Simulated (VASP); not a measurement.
# GW-BSE spectrum of Bi2Te2Se

What does the electron-hole attraction do to the spectrum of Bi2Te2Se? The cell has space group R-3m, a computed entry that need not be the common form of this compound. The start is a computed cell from the Materials Project.

Main program and level: VASP 6.6.1; LDA; plane waves and PAW (Bi_d_GW, Te_GW, Se_GW), in the first sound run; inputs show where later runs differ.

**What experiment says.**

“Two Band Model Interpretation of the p to n Transition in Ternary Tetradymite Topological Insulators” (2015, arxiv:1506.05524) quotes from earlier work for Bi2Te2Se, tetradymite, rhombohedral (literature samples at x=1): band gap (direct optical gap from earlier optical studies) about 0.3 eV [Literature value from earlier optical studies, quoted as expected for x=1; sample details …].

Most raw output is cut from this account.

**1. Starting point**

The structure is trigonal, space group R-3m (No. 166). Conventional cell: a = 4.322 Å, b = 4.322 Å, c = 31.757 Å, α = 90.00°, β = 90.00°, γ = 120.00°. Bi has 3 Te at 3.05 Å and 3 Se at 3.11 Å nearest. Nearest to Te lie 3 Bi at 3.05 Å. Se has 6 Bi at 3.11 Å nearest. Farther neighbours and most contacts between anions are not listed.

**2. Ground state**

Many-body steps start from the orbitals of a self-consistent run, here LDA. EDIFF is tight for accurate orbitals, and a narrow smearing avoids fractional occupations.

Input file INCAR:

```
SYSTEM = Bi2Te2Se
PREC = Accurate
ENCUT = 300
EDIFF = 1E-08
NELM = 100
ISMEAR = 0
SIGMA = 0.01
LREAL = .FALSE.
ALGO = Normal
GGA = CA
NBANDS = 32
LORBIT = 11
LWAVE = .TRUE.
LCHARG = .FALSE.
KPAR = 8
```

Input file POSCAR:

```
Bi2Te2Se
1.0
    2.1609687617      1.2476358963     10.5855712543
   -2.1609687617      1.2476358963     10.5855712543
    0.0000000000     -2.4952717926     10.5855712543
Bi Te Se
2 2 1
Direct
    0.6082787600      0.6082787600      0.6082787600
    0.3917212400      0.3917212400      0.3917212400
    0.2195951300      0.2195951300      0.2195951300
    0.7804048700      0.7804048700      0.7804048700
    0.0000000000      0.0000000000      0.0000000000
```

Input file KPOINTS:

```
Automatic mesh
0
Gamma
4 4 4
0 0 0
```

Potentials, in the order of the species: Bi_d_GW, Te_GW and Se_GW (LDA family, release 64).

On the command line:

```
mpirun -np 8 vasp_std
```

Run time: 78 s. Hardware: 8 MPI ranks of Intel Xeon Platinum 8488C (Sapphire Rapids), shared host; peak memory 3.7 GiB; 9.2 min of CPU time.

The gap is read on the k-mesh alone, so it is an upper bound where the band edges lie off the mesh, and a coarse mesh can show a gap where there is none.

This step gave:

- free energy (TOTEN): -22.11 eV
- Fermi energy: 3.512 eV
- pressure: -3.072 GPa
- gap on the k-mesh: 0.3566 eV
- least direct gap on the k-mesh: 0.3566 eV

The cell has a gap of 0.357 eV on this mesh and a pressure of -3.1 GPa, which holds the misfit of the given cell and coordinates with this functional, and any error of cutoff, mesh and data sets. Spin-orbit coupling is left out, which can shift or reorder these edges. Forces of up to 0.16 eV/Å remain in these settings.

**3. Empty bands**

The next step needs empty bands that the ground-state run didn't converge, so the Hamiltonian is diagonalised exactly for NBANDS bands, in a single step. LOPTICS writes the k-derivatives of the orbitals (WAVEDER), which give the long-wavelength limit of the screening.

Input file INCAR:

```
SYSTEM = Bi2Te2Se
PREC = Accurate
ENCUT = 300
ISMEAR = 0
SIGMA = 0.01
LREAL = .FALSE.
GGA = CA
NBANDS = 392
ALGO = Exact
NELM = 1
LWAVE = .TRUE.
LCHARG = .FALSE.
LOPTICS = .TRUE.
NEDOS = 1000
CSHIFT = 0.1
```

POSCAR is that of step 2.

KPOINTS is that of step 2.

On the command line:

```
mpirun -np 8 vasp_std
```

The job ended after 2.1 min (8 MPI ranks; peak memory 2.8 GiB; 15 min of CPU time).

WAVECAR now holds 392 bands for 52 electrons. Its independent-particle dielectric tensor has xx, yy, zz = 33.8, 33.8, 36.6 on this mesh. It isn't tested for convergence in mesh or bands and lacks local fields, and at a small direct gap a coarse mesh makes it too large, which overscreens the GW step.

**4. G0W0**

This step: G0W0 on LDA; plane waves and PAW (Bi_d_GW, Te_GW, Se_GW) (VASP 6.6.1).

G0W0 keeps orbitals and screening fixed and shifts each of the lowest NBANDSGW levels once. LWAVE keeps the quasiparticle levels in WAVECAR, and the W files hold the screened interaction for the next step.

Input file INCAR:

```
SYSTEM = Bi2Te2Se
PREC = Accurate
ENCUT = 300
ISMEAR = 0
SIGMA = 0.01
LREAL = .FALSE.
GGA = CA
NBANDS = 392
ALGO = EVGW0
NELMGW = 1
ENCUTGW = 100
NOMEGA = 48
PRECFOCK = Fast
NBANDSGW = 40
LWAVE = .TRUE.
LCHARG = .FALSE.
```

POSCAR is that of step 3.

KPOINTS is that of step 3.

On the command line:

```
mpirun -np 8 vasp_std
```

Elapsed: 60 min, on 8 MPI ranks; peak memory 4.5 GiB.

This step gave:

```
quasiparticle gap on the mesh                 : 1.306 eV
smallest direct quasiparticle gap on the mesh : 1.306 eV
gap of the starting orbitals on the mesh      : 0.3566 eV
```

GW takes the gap from 0.357 to 1.306 eV. Spin-orbit coupling is left out. The value holds for 392 bands, ENCUTGW = 100 eV and this mesh, and isn't shown to be converged in them. VASP warns that the automatic setting of its frequency mesh failed and advises more k points, so the value is in doubt.

**5. BSE, Tamm-Dancoff**

This step: BSE on G0W0 on LDA; plane waves and PAW (Bi_d_GW, Te_GW, Se_GW) (VASP 6.6.1).

The Bethe-Salpeter equation adds the screened attraction of electron and hole to the quasiparticle pairs; ANTIRES = 0 leaves out the coupling to antiresonant pairs.

Input file INCAR:

```
SYSTEM = Bi2Te2Se
PREC = Accurate
ENCUT = 300
ISMEAR = 0
SIGMA = 0.01
LREAL = .FALSE.
GGA = CA
NBANDS = 392
ALGO = BSE
NBANDSO = 4
NBANDSV = 4
OMEGAMAX = 25
NEDOS = 1000
CSHIFT = 0.1
PRECFOCK = Fast
LWAVE = .FALSE.
LCHARG = .FALSE.
ENCUTGW = 100
ANTIRES = 0
```

POSCAR is that of step 4.

KPOINTS is that of step 4.

On the command line:

```
mpirun -np 8 vasp_std
```

Run time: 35 s. Hardware: 8 MPI ranks; peak memory 4.1 GiB; 4.5 min of CPU time.

This step gave:

| Item | Value |
| --- | --- |
| lowest excitation | 1.201 eV |

The imaginary dielectric function has structure finer than the step of the table below, so its rows give means over 0.5 eV, whole bins alone (the curve runs from 0 to 25 eV). Peaks (eV: height): xx 2.00: 64.7, 2.63: 71.6, 2.93: 55.8; zz 1.18: 17.9, 3.55: 17.0, 8.33: 96.4.

From 4 filled and 4 empty bands alone, without any pair above OMEGAMAX = 25 eV, so strength is missing wherever others contribute; lines are broadened by CSHIFT, which also makes the tail under the first line. Table of imaginary dielectric function by photon energy; means over each step:

```
photon energy (eV)       xx       zz
               0.5    0.394    0.454
               1.0     1.15     6.84
               1.5     4.94     4.59
               2.0     37.7     6.49
               2.5     42.5     9.11
               3.0     42.2     7.64
               3.5     20.0     12.2
               4.0     9.90     13.7
               4.5     4.01     9.04
               5.0     2.37     7.99
               5.5     1.39     5.20
               6.0    0.792     3.51
               6.5    0.827     4.37
               7.0    0.280     1.63
               7.5    0.145     2.73
               8.0    0.107     16.9
               8.5   0.0728     37.8
               9.0   0.0578     2.49
               9.5   0.0471    0.787
              10.0   0.0391    0.394
              10.5   0.0329    0.239
              11.0   0.0280    0.162
              11.5   0.0241    0.117
              12.0   0.0209   0.0892
              12.5   0.0182   0.0702
              13.0   0.0161   0.0566
              13.5   0.0142   0.0467
              14.0   0.0126   0.0391
              14.5   0.0112   0.0332
              15.0   0.0101   0.0285
              15.5  0.00910   0.0247
              16.0  0.00824   0.0216
              16.5  0.00745   0.0191
              17.0  0.00679   0.0169
              17.5  0.00619   0.0151
              18.0  0.00568   0.0135
              18.5  0.00521   0.0122
              19.0  0.00481   0.0110
              19.5  0.00443   0.0100
              20.0  0.00408  0.00916
```

Some of the lowest 40 states alone, with states under 2.5 meV apart joined, scaled to the strongest line shown. Lines of the exciton spectrum (strongest = 100):

```
position (eV)  lines merged  oscillator strength
        1.201             1                   17
        1.606             1                  0.0
        1.657             1                  0.6
        1.969             2                  100
        2.003             2                   18
        2.012             3                  0.0
        2.030             1                   10
        2.190             2                   14
        2.194             1                  0.0
        2.306             1                  3.4
        2.309             1                  3.2
        2.328             1                  0.0
        2.335             1                  0.0
        2.404             1                  0.0
        2.503             2                   23
        2.511             2                  0.0
        2.514             2                  7.1
        2.519             2                  0.0
        2.559             2                  0.0
        2.575             2                  0.0
        2.578             4                  0.7
```

The lowest excitation lies at 1.201 eV, -105 meV against the direct gap of these orbitals, a distance that this coarse mesh makes far too large. Peak heights aren't converged with the mesh, least of all at the onset.

**6. Without the electron-hole attraction**

This step: BSE on G0W0 on LDA, without the electron-hole attraction; plane waves and PAW (Bi_d_GW, Te_GW, Se_GW) (VASP 6.6.1).

LADDER = .FALSE. removes the attraction and keeps the local fields, which shows what the attraction does.

INCAR: that of step 5 with these lines changed.

```diff
@@ -19 +19,2 @@
 ANTIRES = 0
+LADDER = .FALSE.
```

POSCAR is that of step 5.

KPOINTS is that of step 5.

On the command line:

```
mpirun -np 8 vasp_std
```

Wall time 24 s (8 MPI ranks); peak memory 2.9 GiB; 3 min of CPU time.

This step gave:

```
lowest excitation : 1.317 eV
```

The imaginary dielectric function has structure finer than the step of the table below, so its rows give means over 0.5 eV, whole bins alone (the curve runs from 0 to 25 eV). Peaks (eV: height): xx 2.18: 30.2, 2.80: 35.8, 3.68: 43.5; zz 1.30: 18.2, 3.80: 15.0, 9.08: 105.

From 4 filled and 4 empty bands alone, without any pair above OMEGAMAX = 25 eV, so strength is missing wherever others contribute; lines are broadened by CSHIFT, which also makes the tail under the first line. Imaginary dielectric function against photon energy; means over each step:

```
photon energy (eV)       xx       zz
               0.5    0.209    0.312
               1.0    0.537     3.20
               1.5     1.46     7.48
               2.0     13.5     5.71
               2.5     24.9     6.15
               3.0     31.2     7.15
               3.5     37.3     8.34
               4.0     25.2     12.9
               4.5     15.3     7.41
               5.0     8.08     7.69
               5.5     5.78     5.81
               6.0     2.66     3.07
               6.5     1.45     3.60
               7.0     1.12     1.52
               7.5    0.405     1.68
               8.0    0.271     1.51
               8.5    0.122     4.87
               9.0   0.0895     55.2
               9.5   0.0702     7.79
              10.0   0.0567     1.42
              10.5   0.0468    0.602
              11.0   0.0393    0.336
              11.5   0.0333    0.215
              12.0   0.0286    0.151
              12.5   0.0247    0.111
              13.0   0.0216   0.0858
              13.5   0.0190   0.0682
              14.0   0.0168   0.0555
              14.5   0.0149   0.0460
              15.0   0.0133   0.0387
              15.5   0.0119   0.0330
              16.0   0.0108   0.0285
              16.5  0.00971   0.0248
              17.0  0.00884   0.0217
              17.5  0.00806   0.0192
              18.0  0.00733   0.0171
              18.5  0.00673   0.0153
              19.0  0.00618   0.0137
              19.5  0.00568   0.0124
              20.0  0.00526   0.0113
              20.5  0.00486   0.0102
              21.0  0.00451  0.00936
              21.5  0.00417  0.00858
```

The lowest excitation lies at 1.317 eV, +116 meV against the Tamm-Dancoff singlet. Peak heights aren't converged with the mesh, least of all at the onset.

**7. Independent quasiparticles**

This step: BSE on G0W0 on LDA, independent quasiparticles; plane waves and PAW (Bi_d_GW, Te_GW, Se_GW) (VASP 6.6.1).

With LADDER and LHARTREE off the pairs don't interact at all, so the lowest line must equal the direct gap.

INCAR: that of step 6 with these lines changed.

```diff
@@ -20 +20,2 @@
 LADDER = .FALSE.
+LHARTREE = .FALSE.
```

POSCAR is that of step 6.

KPOINTS is that of step 6.

On the command line:

```
mpirun -np 8 vasp_std
```

Run time: 9.2 s. Hardware: 8 MPI ranks; peak memory 2.9 GiB.

Numbers from this step:

- lowest excitation: 1.306 eV

The imaginary dielectric function has structure finer than the step of the table below, so its rows give means over 1 eV, whole bins alone (the curve runs from 0 to 25 eV). Peaks (eV: height): xx 2.2: 33.0, 2.8: 38.4, 3.3: 46.1; yy 2.2: 33.0, 2.8: 38.1, 3.3: 46.1; zz 1.3: 22.4, 2.1: 17.3, 2.7: 20.6, 3.9: 63.4.

From 4 filled and 4 empty bands alone, without any pair above OMEGAMAX = 25 eV, so strength is missing wherever others contribute; lines are broadened by CSHIFT, which also makes the tail under the first line. Table of imaginary dielectric function by photon energy; means over each step:

```
photon energy (eV)       xx       yy       zz
                 1    0.655    0.652     5.91
                 2     14.7     14.7     6.88
                 3     35.5     35.4     17.1
                 4     24.5     24.4     34.7
                 5     6.56     6.35     10.0
                 6     1.69     1.69     1.46
                 7    0.840    0.838    0.536
                 8    0.183    0.182    0.158
                 9   0.0806   0.0800   0.0797
                10   0.0521   0.0517   0.0515
                11   0.0364   0.0361   0.0359
                12   0.0267   0.0265   0.0262
                13   0.0203   0.0201   0.0198
                14   0.0158   0.0156   0.0154
                15   0.0125   0.0124   0.0122
                16   0.0102   0.0101  0.00987
                17  0.00835  0.00828  0.00809
                18  0.00695  0.00691  0.00673
                19  0.00586  0.00581  0.00567
                20  0.00496  0.00496  0.00482
                21  0.00428  0.00425  0.00412
```

The lowest excitation lies at 1.306 eV, +105 meV against the Tamm-Dancoff singlet. Peak heights aren't converged with the mesh, least of all at the onset.

**8. Summary**

This step: BSE on G0W0 on LDA; plane waves and PAW (VASP 6.6.1).

Derived from the runs above.

Cost is wall time times ranks on a shared host, for this step alone, without the steps before it. Excitations by level:

```
                               level  first excitation (eV)  cost (core minutes)
                   BSE, Tamm-Dancoff                  1.201                 4.67
without the electron-hole attraction                  1.317                  3.2
          independent quasiparticles                  1.306                 1.23
```

**9. What came out**

```
BSE, Tamm-Dancoff                    : lowest vertical excitation 1.201 eV; direct gap 1.306 eV
without the electron-hole attraction : lowest vertical excitation 1.317 eV; direct gap 1.306 eV
independent quasiparticles           : lowest vertical excitation 1.306 eV; direct gap 1.306 eV
```

**Reading.** The Bethe-Salpeter equation puts the lowest vertical singlet excitation at 1.201 eV, 0.10 eV below the direct gap of 1.306 eV; the states within 10 meV of it carry 17 % of the strength of the strongest such group among the lowest 40 states. The attraction moves the centre of weight of eps2 xx over the computed range by -0.69 eV against the run without the attraction, a shift that holds the same mesh error. The binding energy was not obtained: in a well-screened crystal the exciton spreads over many cells, and on this mesh its distance from the gap is set by the mesh and is far too large. On such a mesh the heights of single peaks aren't converged either. Bands, response cutoff and mesh of the GW step weren't tested in this session. The orbitals give an independent-particle dielectric component as large as 37 on this mesh, so the screening is unlikely to be converged. Only the bands set by NBANDSO and NBANDSV form pairs, and any pair above OMEGAMAX = 25 eV is dropped, so the spectrum is that of this window; the window can cut degenerate bands, and the ratio of directions in the curves is that of the window, not of the crystal. VASP warned in the GW step that its automatic frequency mesh may not suit quasiparticle energies. Spin-orbit coupling is left out; with Bi, Te and Se in the cell it can split or shift band edges, by an amount that depends on which atoms form them and isn't tested here, and in small-gap compounds of such heavy atoms it can invert the bands. The given cell is kept, although it stands at -3.1 GPa at LDA and ENCUT = 300 eV, which holds the mismatch of the given cell with this functional, any error of the entry itself and any basis-set error. The atoms weren't relaxed and carry forces of up to 0.16 eV/Å at LDA in the first static run, so the numbers belong to the given coordinates, and a relaxation would change them. Not tabulated here, as repeats of values shown or as unfit to read for their mesh, reference level or band range: eps2 curves (empty bands); eps1 curves and static values (BSE, empty bands, independent quasiparticles, without the electron-hole attraction); exciton binding energies (BSE); line lists of runs without attraction (independent quasiparticles, without the electron-hole attraction).

Computed beside measured:

| quantity | measured | LDA | G0W0 on LDA |
| --- | --- | --- | --- |
| band gap (direct gap) (eV) | 0.3 | 0.36 (+0.06 eV) | 1.31 (+1.01 eV) |

Measured values from arxiv:1506.05524 (2015).

Verdict: For the band gap, of the levels listed nearest comes LDA (+0.06 eV) and farthest G0W0 on LDA (+1.01 eV). An optical gap can lie under the band gap by the exciton's binding. Spin-orbit coupling, where left out, can change the gap with such heavy elements. Zero-point and thermal motion shift the measured gap. No cell relaxation is part of this session.

**A fault in the set-up: too few frequencies**

One thing was left open. The log of the run of step 4 says:

```text
 -----------------------------------------------------------------------------
|                                                                             |
|           W    W    AA    RRRRR   N    N  II  N    N   GGGG   !!!           |
|           W    W   A  A   R    R  NN   N  II  NN   N  G    G  !!!           |
|           W    W  A    A  R    R  N N  N  II  N N  N  G       !!!           |
|           W WW W  AAAAAA  RRRRR   N  N N  II  N  N N  G  GGG   !            |
|           WW  WW  A    A  R   R   N   NN  II  N   NN  G    G                |
|           W    W  A    A  R    R  N    N  II  N    N   GGGG   !!!           |
|                                                                             |
|     Automatic setting of frequency mesh for GW failed. Frequency mesh       |
|     properly not suitable for determining QP energies. Consider             |
|     increasing number of kpoints.                                           |
|                                                                             |
 -----------------------------------------------------------------------------
```

NOMEGA = 48 has to cover frequencies up to 266 eV, and near 10 eV its points are 2.08 eV apart. Its first step, 2.15 eV, is too large beside a starting gap of 0.36 eV. The warning suggests more k points, but the grid itself can be refined on the same mesh. Unless CSHIFT is set, fewer frequencies also mean a wider broadening of the response, and a wide broadening shifts the quasiparticle levels.

The cure is more frequencies, with the end of the grid's dense part (OMEGAMAX) set by hand. CSHIFT is fixed as well, or the broadening would change with every grid. After a fresh ground state and empty bands, the GW step runs with these changes:

```diff
-NOMEGA = 48
+NOMEGA = 384
+MAXMEM = 1400
+OMEGAMAX = 30
+CSHIFT = 0.2
```

MAXMEM only caps each rank's memory. Started by `mpirun -np 28 vasp_std`, it gives these band edges in OUTCAR:

```text
 k-point   1 :       0.0000    0.0000    0.0000
  band No.  KS-energies  QP-energies   sigma(KS)   V_xc(KS)     V^pw_x(r,r')   Z            occupation Imag(sigma)
    ...
     26       3.2529       3.2177     -11.2838     -11.2364     -11.5365       0.7429       2.0000       0.0222
     27       3.6095       3.9431      -9.9973     -10.4354      -7.2935       0.7617       0.0000      -0.0304
```

All runs of the test:

| run | NOMEGA | OMEGAMAX (eV) | CSHIFT (eV) | spacing near 10 eV (eV) | grid warning | gap (eV) | wall time |
| --- | --- | --- | --- | --- | --- | --- | --- |
| first run | 48 | default | default | 2.08 | yes | 1.306 | 60 min |
| the same again | 48 | default | default | 2.08 | yes | 1.306 | 13 min |
| test | 192 | 30 | 0.4 | 0.13 | no | 0.739 | 12 min |
| test | 192 | 30 | 0.2 | 0.13 | no | 0.726 | 13 min |
| rerun | 384 | 30 | 0.2 | 0.13 | no | 0.725 | 15 min |

Doubling the grid from 192 to 384 points moves the gap by 1 meV, and the warning is gone. By the logs the larger grid is no finer near 10 eV, so it doesn't test the spacing there. Halving the broadening from 0.4 to 0.2 eV moves it by 13 meV. Apart from that spacing, the rerun is converged in the frequency integration to about 0.02 eV. The first run was on 8 MPI ranks of Intel Xeon Platinum 8488C (Sapphire Rapids), shared host. The new runs used another build of VASP 6.6.1, on 28 MPI ranks of AMD EPYC (Zen 5) in a virtual machine, shared host.

The Bethe-Salpeter steps read the quasiparticle levels and the screening, so they were run again on the new ones:

| step | lowest excitation, first (eV) | rerun (eV) | below the direct gap, first (eV) | below it, rerun (eV) | wall time |
| --- | --- | --- | --- | --- | --- |
| BSE, Tamm-Dancoff | 1.201 | 0.707 | 0.105 | 0.019 | 35 s → 12 s |
| without the electron-hole attraction | 1.317 | 0.736 | -0.011 | -0.010 | 24 s → 7.9 s |
| independent quasiparticles | 1.306 | 0.726 | 0.000 | 0.000 | 9.2 s → 4.3 s |

The quasiparticle gap on this mesh is 0.73 eV, not 1.31 eV: the first grid put it 0.58 eV (80 %) too high. The GW correction to the starting gap is +0.37 eV in place of +0.95 eV. Anything else that rests on VASP's first quasiparticle levels still carries the first grid's error. The reruns keep the bands, response cutoff and k mesh of the first, so they say nothing about convergence in those.

[Lines on the potential files, build, host, timing and source positions are cut from VASP's logs without a mark.]

[Logs are printed without paths, hosts, clocks, repeated set-up lines and the standing remarks that a program may print on its own settings, such as how far it seeks lower states.]

[Hosts, paths, dates, database ids (printed as entryN), source tags and the programs' standing remarks are cut or masked in the printed files.]

[Pressures printed for these runs are not shown converged in the cutoff: they can be off by several GPa and have the wrong sign.]

[In band tables of VASP the shares of atoms and orbitals are scaled to a sum of 1 inside the atoms' spheres.]
